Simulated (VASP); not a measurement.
Here is a VASP 6.6.1 calculation.

File POSCAR:

```
CdTe
1.0
    0.0000000000      3.2799012430      3.2799012430
    3.2799012430      0.0000000000      3.2799012430
    3.2799012430      3.2799012430      0.0000000000
Cd Te
1 1
Direct
    0.0000000000      0.0000000000      0.0000000000
    0.2500000000      0.2500000000      0.2500000000
```

INCAR.step1

```
SYSTEM = CdTe
PREC = Accurate
ENCUT = 500
EDIFF = 1E-8
ISMEAR = 0
SIGMA = 0.01
LREAL = .FALSE.
LASPH = .TRUE.
NELM = 80
ALGO = Normal
LWAVE = .TRUE.
LCHARG = .FALSE.
GGA = PS
```

Contents of INCAR.step2:

```
SYSTEM = CdTe
PREC = Accurate
ENCUT = 500
EDIFF = 1E-8
ISMEAR = 0
SIGMA = 0.01
LREAL = .FALSE.
LASPH = .TRUE.
NELM = 1
ALGO = Exact
LWAVE = .TRUE.
LCHARG = .FALSE.
GGA = PS
NBANDS = 102
LOPTICS = .TRUE.
ISTART = 1
```

The input INCAR.step3:

```
SYSTEM = CdTe
PREC = Accurate
ENCUT = 500
EDIFF = 1E-8
ISMEAR = 0
SIGMA = 0.01
LREAL = .FALSE.
LASPH = .TRUE.
ALGO = EVGW0
LWAVE = .FALSE.
LCHARG = .FALSE.
GGA = PS
NELMGW = 1
NBANDS = 102
ENCUTGW = 60.0
NOMEGA = 48
PRECFOCK = Fast
ISTART = 1
NBANDSGW = 17
```

Contents of KPOINTS:

```
Automatic mesh
0
G
  2 2 2
  0 0 0
```

Potentials or basis: VASP PAW PBE potentials, release 64 (Cd_GW, Te_GW).

The run is started by

```console
$ cat potpaw_PBE.64/Cd_GW/POTCAR potpaw_PBE.64/Te_GW/POTCAR > POTCAR
$ cp INCAR.step1 INCAR
$ mpirun -np 1 vasp_std > vasp.out
$ cp INCAR.step2 INCAR
$ mpirun -np 1 vasp_std > vasp.out
$ cp INCAR.step3 INCAR
$ mpirun -np 1 vasp_std > vasp.out
```

Question: Estimate the quasiparticle gap.

Answer: 1.06 eV.

Question: Predict the least direct quasiparticle gap.

Answer: 1.06 eV.

Question: Predict the band gap on the k mesh, mean-field level.

Answer: 0.41 eV, direct.

Caveat: the k points lie up to 0.83 Å⁻¹ apart; screening cutoff and mesh are small and nothing is extrapolated, so the quasiparticle values aren't converged; spin-orbit coupling is left out, which moves the levels of the heavy elements.

Run time: the VASP run behind this (2 atoms in its input) took 2 min of wall time on one MPI rank of Intel Xeon 8259CL. The host was shared, so the time is rough.

Follow-up:

There is a warning in the output of the VASP run above:

```
Automatic setting of frequency mesh for GW failed. Frequency mesh
properly not suitable for determining QP energies. Consider
increasing number of kpoints.
```

The frequency grid, with NOMEGA = 48 and OMEGAMAX left to VASP, is too coarse for a Kohn–Sham gap of 0.41 eV. The warning speaks of k-points, but it appears when OMEGAMAX/NOMEGA is more than about half the Kohn–Sham gap, and a denser frequency grid ends it on the same k mesh.

The run was repeated with these lines in the INCAR, all else as before:

```
NOMEGA = 160
OMEGAMAX = 30
```

The warning no longer appears. A third run, with NOMEGA = 256, tests whether that is enough.

|  | first run | second run | third run |
| --- | --- | --- | --- |
| quasiparticle gap (eV) | 1.06 | 1.04 | 1.06 |

Here the coarse grid did little harm: the three gaps lie within 0.02 eV. That could only be known by checking. The k mesh, the bands and the response cutoff are unchanged, so this says nothing about their convergence.

All runs used VASP 6.6.1, the later ones in a build with local bug fixes that don't change this comparison. The second took 56 s on one core of an Intel Xeon 6975P-C, on a shared host.
